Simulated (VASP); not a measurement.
# CdTe (F-43m) in VASP: a series of runs, part 2 of 2

VASP 6.6.1.

## 4. Dielectric tensor, r2SCAN (strain -4.0%)

File INCAR:

```
SYSTEM = CdTe
PREC = Accurate
ENCUT = 520
EDIFF = 1E-8
ISMEAR = 0
SIGMA = 0.01
LREAL = .False.
LASPH = .True.
NELM = 100
ALGO = Normal
ISIF = 2
LWAVE = .False.
LCHARG = .False.
METAGGA = R2SCAN
LMIXTAU = .True.
LCALCEPS = .True.
```

File KPOINTS:

```
regular mesh
0
Gamma
  6 6 6
  0 0 0
```

File POSCAR:

```
CdTe
1.0
    0.0000000000      3.1487569115      3.1487569115
    3.1487569115      0.0000000000      3.1487569115
    3.1487569115      3.1487569115      0.0000000000
Cd Te
1 1
Direct
    0.0000000000      0.0000000000      0.0000000000
    0.2500000000      0.2500000000      0.2500000000
```

Potentials or basis: VASP PAW PBE potentials, release 64 (Cd, Te).

The run is started by

```bash
> cat potpaw_PBE.64/Cd/POTCAR potpaw_PBE.64/Te/POTCAR > POTCAR
> mpirun -np 1 vasp_std > vasp.out
```

OUTCAR:

```text
SYSTEM = CdTe
   PREC = Accurate
   ENCUT = 520
   EDIFF = 1E-8
   ISMEAR = 0
   LREAL = .False.
   LASPH = .True.
   NELM = 100
   ISIF = 2
   METAGGA = R2SCAN

 ion  position               nearest neighbor table
   1  0.000  0.000  0.000-   2 2.73   2 2.73   2 2.73   2 2.73
   2  0.250  0.250  0.250-   1 2.73   1 2.73   1 2.73   1 2.73

  LATTYP: Found a face centered cubic cell.
 ALAT       =     6.2975138230

  Lattice vectors:

 A1 = (   0.0000000000,   3.1487569115,   3.1487569115)
 A2 = (   3.1487569115,   0.0000000000,   3.1487569115)
 A3 = (   3.1487569115,   3.1487569115,   0.0000000000)

Analysis of symmetry for initial positions (statically):
=====================================================================
 Subroutine PRICEL returns:
 Original cell was already a primitive cell.

 Routine SETGRP: Setting up the symmetry group for a
 face centered cubic supercell.

 Subroutine GETGRP returns: Found 24 space group operations
[... 570 lines left out ...]

 PIEZOELECTRIC TENSOR (including local field effects) (C/m^2)
          XX          YY          ZZ          XY          YZ          ZX
  --------------------------------------------------------------------------------
  x     0.00000    -0.00000    -0.00000     0.00000    -0.53841     0.00000
  y    -0.00000    -0.00000    -0.00000    -0.00000     0.00000    -0.53841
  z    -0.00000    -0.00000     0.00000    -0.53841     0.00000    -0.00000

 BORN EFFECTIVE CHARGES (including local field effects) (in |e|, cummulative output)
 ---------------------------------------------------------------------------------
 ion    1
    1     2.02047     0.00000     0.00000
    2    -0.00000     2.02047    -0.00000
    3    -0.00000     0.00000     2.02047
 ion    2
    1    -2.02047    -0.00000     0.00000
    2     0.00000    -2.02047     0.00000
    3    -0.00000    -0.00000    -2.02047

  FORCE on cell =-STRESS in cart. coord.  units (eV):
  Direction    XX          YY          ZZ          XY          YZ          ZX
  --------------------------------------------------------------------------------------
  -------------------------------------------------------------------------------------
  Total        2.6043526      2.6043526      2.6043526      0.0000000      0.0000000      0.0000000
  in kB       66.8286932     66.8286932     66.8286932      0.0000000      0.0000000      0.0000000
  external PRESSURE =      66.8286932 kB  Pullay stress =       0.0000000 kB

 VOLUME and BASIS-vectors are now :
 -----------------------------------------------------------------------------
  energy-cutoff  :      520.00
  volume of cell :       62.44
      direct lattice vectors                 reciprocal lattice vectors
     0.000000000  3.148756912  3.148756912    -0.158792823  0.158792823  0.158792823
     3.148756912  0.000000000  3.148756912     0.158792823 -0.158792823  0.158792823
     3.148756912  3.148756912  0.000000000     0.158792823  0.158792823 -0.158792823

 POSITION                                       TOTAL-FORCE (eV/Angst)
 -----------------------------------------------------------------------------------
      0.00000      0.00000      0.00000        -0.000000     -0.000000     -0.000000
      1.57438      1.57438      1.57438         0.000000      0.000000      0.000000
 -----------------------------------------------------------------------------------
    total drift:                               -0.000003     -0.000003     -0.000003

  FREE ENERGIE OF THE ION-ELECTRON SYSTEM (eV)
  ---------------------------------------------------
  free  energy   TOTEN  =       -46.4881644074 eV

  energy  without entropy=      -46.4881644074  energy(sigma->0) =      -46.48816441
```

stdout:

```text
POSCAR found type information on POSCAR CdTe
 POSCAR found :  2 types and       2 ions
 scaLAPACK will be used
 -----------------------------------------------------------------------------
|                                                                             |
[... 110 lines left out ...]
 p_tot=(  0.946E+01  0.948E+01  0.946E+01 )
dp_tot=(  0.191E-04  0.213E-01  0.193E-04 )  diag[e(oo)]=(    ---    7.16778    ---   )
 p_tot=(  0.946E+01  0.948E+01  0.946E+01 )
dp_tot=(  0.191E-04  0.212E-01  0.194E-04 )  diag[e(oo)]=(    ---    7.15491    ---   )
 p_tot=(  0.946E+01  0.948E+01  0.946E+01 )
dp_tot=(  0.191E-04  0.212E-01  0.194E-04 )  diag[e(oo)]=(    ---    7.14721    ---   )
 p_tot=(  0.946E+01  0.948E+01  0.946E+01 )
dp_tot=(  0.190E-04  0.212E-01  0.194E-04 )  diag
```

Run time: 48 min. Hardware: 1 thread of AMD EPYC 9R45 (Zen 5), shared host; peak memory 0.4 GiB.

What came out:

- Band gap on the k mesh: 1.56 eV
- Electronic dielectric tensor (diagonal): 7.15
- Born charges (mean of the diagonal): Cd +2.02; Te -2.02 e

Electronic dielectric tensor:
```
7.15 0.00 0.00
0.00 7.15 0.00
0.00 0.00 7.15
```

Born effective charge tensors (e):
atom 1, Cd
```
2.02 0.00 0.00
0.00 2.02 0.00
0.00 0.00 2.02
```
atom 2, Te
```
-2.02  0.00  0.00
 0.00 -2.02  0.00
 0.00  0.00 -2.02
```

Dipole moments of the cell (e·Å, modulo the quantum; the electronic one includes what the last applied field induces): ionic 9.446, 9.446, 9.446; electronic 0.016, 0.016, 0.038

Caveat: the cell differs from its parent crystal (strain -4.0%); the PAW data sets were made with another functional, which shifts forces and pressure a little; spin-orbit coupling is left out, which moves the levels of the heavy elements.

## 5. Dielectric tensor, r2SCAN (strain -3.0%)

File INCAR:

```
SYSTEM = CdTe
PREC = Accurate
ENCUT = 520
EDIFF = 1E-8
ISMEAR = 0
SIGMA = 0.01
LREAL = .FALSE.
LASPH = .TRUE.
NELM = 80
ALGO = Normal
ISIF = 2
LWAVE = .FALSE.
LCHARG = .FALSE.
METAGGA = R2SCAN
LMIXTAU = .TRUE.
LCALCEPS = .TRUE.
```

File KPOINTS:

```
regular mesh
0
G
  6 6 6
  0 0 0
```

File POSCAR:

```
CdTe
1.0
    0.0000000000      3.1815564627      3.1815564627
    3.1815564627      0.0000000000      3.1815564627
    3.1815564627      3.1815564627      0.0000000000
Cd Te
1 1
Direct
    0.0000000000      0.0000000000      0.0000000000
    0.2500000000      0.2500000000      0.2500000000
```

Potentials or basis: VASP PAW PBE potentials, release 64 (Cd, Te).

The run is started by

```bash
> cat potpaw_PBE.64/Cd/POTCAR potpaw_PBE.64/Te/POTCAR > POTCAR
> mpirun -np 1 vasp_std > vasp.out
```

OUTCAR:

```text
SYSTEM = CdTe
   PREC = Accurate
   ENCUT = 520
   EDIFF = 1E-8
   ISMEAR = 0
   LREAL = .FALSE.
   LASPH = .TRUE.
   NELM = 80
   ISIF = 2
   METAGGA = R2SCAN

 ion  position               nearest neighbor table
   1  0.000  0.000  0.000-   2 2.76   2 2.76   2 2.76   2 2.76
   2  0.250  0.250  0.250-   1 2.76   1 2.76   1 2.76   1 2.76

  LATTYP: Found a face centered cubic cell.
 ALAT       =     6.3631129254

  Lattice vectors:

 A1 = (   0.0000000000,   3.1815564627,   3.1815564627)
 A2 = (   3.1815564627,   0.0000000000,   3.1815564627)
 A3 = (   3.1815564627,   3.1815564627,   0.0000000000)

Analysis of symmetry for initial positions (statically):
=====================================================================
 Subroutine PRICEL returns:
 Original cell was already a primitive cell.

 Routine SETGRP: Setting up the symmetry group for a
 face centered cubic supercell.

 Subroutine GETGRP returns: Found 24 space group operations
[... 570 lines left out ...]

 PIEZOELECTRIC TENSOR (including local field effects) (C/m^2)
          XX          YY          ZZ          XY          YZ          ZX
  --------------------------------------------------------------------------------
  x    -0.00000     0.00000     0.00000     0.00000    -0.55372    -0.00000
  y    -0.00000    -0.00000    -0.00000     0.00000     0.00000    -0.55372
  z     0.00000     0.00000     0.00000    -0.55372    -0.00000    -0.00000

 BORN EFFECTIVE CHARGES (including local field effects) (in |e|, cummulative output)
 ---------------------------------------------------------------------------------
 ion    1
    1     2.07741     0.00000     0.00000
    2    -0.00000     2.07741    -0.00000
    3     0.00000    -0.00000     2.07741
 ion    2
    1    -2.07741     0.00000     0.00000
    2     0.00000    -2.07741     0.00000
    3    -0.00000    -0.00000    -2.07741

  FORCE on cell =-STRESS in cart. coord.  units (eV):
  Direction    XX          YY          ZZ          XY          YZ          ZX
  --------------------------------------------------------------------------------------
  -------------------------------------------------------------------------------------
  Total        1.8735879      1.8735879      1.8735879     -0.0000000      0.0000000      0.0000000
  in kB       46.6053475     46.6053475     46.6053475     -0.0000000      0.0000000      0.0000000
  external PRESSURE =      46.6053475 kB  Pullay stress =       0.0000000 kB

 VOLUME and BASIS-vectors are now :
 -----------------------------------------------------------------------------
  energy-cutoff  :      520.00
  volume of cell :       64.41
      direct lattice vectors                 reciprocal lattice vectors
     0.000000000  3.181556463  3.181556463    -0.157155784  0.157155784  0.157155784
     3.181556463  0.000000000  3.181556463     0.157155784 -0.157155784  0.157155784
     3.181556463  3.181556463  0.000000000     0.157155784  0.157155784 -0.157155784

 POSITION                                       TOTAL-FORCE (eV/Angst)
 -----------------------------------------------------------------------------------
      0.00000      0.00000      0.00000         0.000000      0.000000      0.000000
      1.59078      1.59078      1.59078        -0.000000     -0.000000     -0.000000
 -----------------------------------------------------------------------------------
    total drift:                               -0.000003     -0.000003     -0.000003

  FREE ENERGIE OF THE ION-ELECTRON SYSTEM (eV)
  ---------------------------------------------------
  free  energy   TOTEN  =       -46.5577236670 eV

  energy  without entropy=      -46.5577236670  energy(sigma->0) =      -46.55772367
```

It took 47 min on 1 thread of AMD EPYC 9R45 (Zen 5), shared host; peak memory 0.41 GiB.

Results:

- Band gap on the k mesh: 1.46 eV
- Electronic dielectric tensor (diagonal): 7.17
- Born charges (mean of the diagonal): Cd +2.08; Te -2.08 e

Electronic dielectric tensor:
```
7.17 0.00 0.00
0.00 7.17 0.00
0.00 0.00 7.17
```

Born effective charge tensors (e):
atom 1, Cd
```
2.08 0.00 0.00
0.00 2.08 0.00
0.00 0.00 2.08
```
atom 2, Te
```
-2.08  0.00  0.00
 0.00 -2.08  0.00
 0.00  0.00 -2.08
```

Dipole moments of the cell (e·Å, modulo the quantum; the electronic one includes what the last applied field induces): ionic 9.545, 9.545, 9.545; electronic 0.018, 0.018, 0.040

Caveat: the cell differs from its parent crystal (strain -3.0%); the PAW data sets were made with another functional, which shifts forces and pressure a little; spin-orbit coupling is left out, which moves the levels of the heavy elements.

## 6. Summary

```tsv
cell	gap on the mesh (eV)
a = 4.778 Å, angles 60.0°, 2 atoms	0.87
a = 4.824 Å, angles 60.0°, 2 atoms	0.78
a = 4.453 Å, angles 60.0°, 2 atoms	1.56
a = 4.499 Å, angles 60.0°, 2 atoms	1.46
```

Alike in all rows: task dielectric tensor; level r2SCAN; potentials or basis VASP PAW PBE potentials, release 64 (Cd, Te); no spin polarisation; k mesh 6 × 6 × 6; cutoff (eV) 520; smearing gaussian 0.01 eV.

Caveats: the PAW data sets were made with another functional, which shifts forces and pressure a little; spin-orbit coupling is left out, which moves the levels of the heavy elements.

Absolute energies hang on the potentials; compare differences alone.

Refining the calculation:

There is a warning in the output of some of the VASP runs behind these results:

```
One or more components of EFIELD_PEAD are too large for comfort. In
all probability, you are too near to the onset of Zener tunneling.
Possible SOLUTIONS:
) Choose a smaller electric field.
) Use a less dense grid of k-points.
```

The finite field is too strong for this gap and k mesh. Near the onset of Zener tunnelling the polarised state is no longer stable, and the response needn't be linear. A weaker field also needs a tight EDIFF, as the signal shrinks with it.

Each run in the table below was done again with the change shown and all else as before. The warning no longer appears. No other runs are compared here.

| run | change | quantity | first run | second run |
| --- | --- | --- | --- | --- |
| CdTe, r2SCAN, 6×6×6 mesh, input cell of 31.22 Å³ per atom | EFIELD_PEAD default → 0.002 0.002 0.002 | largest Born charge in size, mean of the diagonal (e) | 2.02 | 2.09 |
| CdTe, r2SCAN, 6×6×6 mesh, input cell of 32.20 Å³ per atom | EFIELD_PEAD default → 0.002 0.002 0.002 | largest Born charge in size, mean of the diagonal (e) | 2.08 | 2.11 |

The weaker fields' signals are nearer the noise of the electronic convergence, so the differences are a guide to the uncertainty rather than corrections.

All runs used VASP 6.6.1, the later ones in a build with local bug fixes that don't change this comparison. The second runs took 14 min to 19 min each on one core of an Intel Xeon, on a shared host.
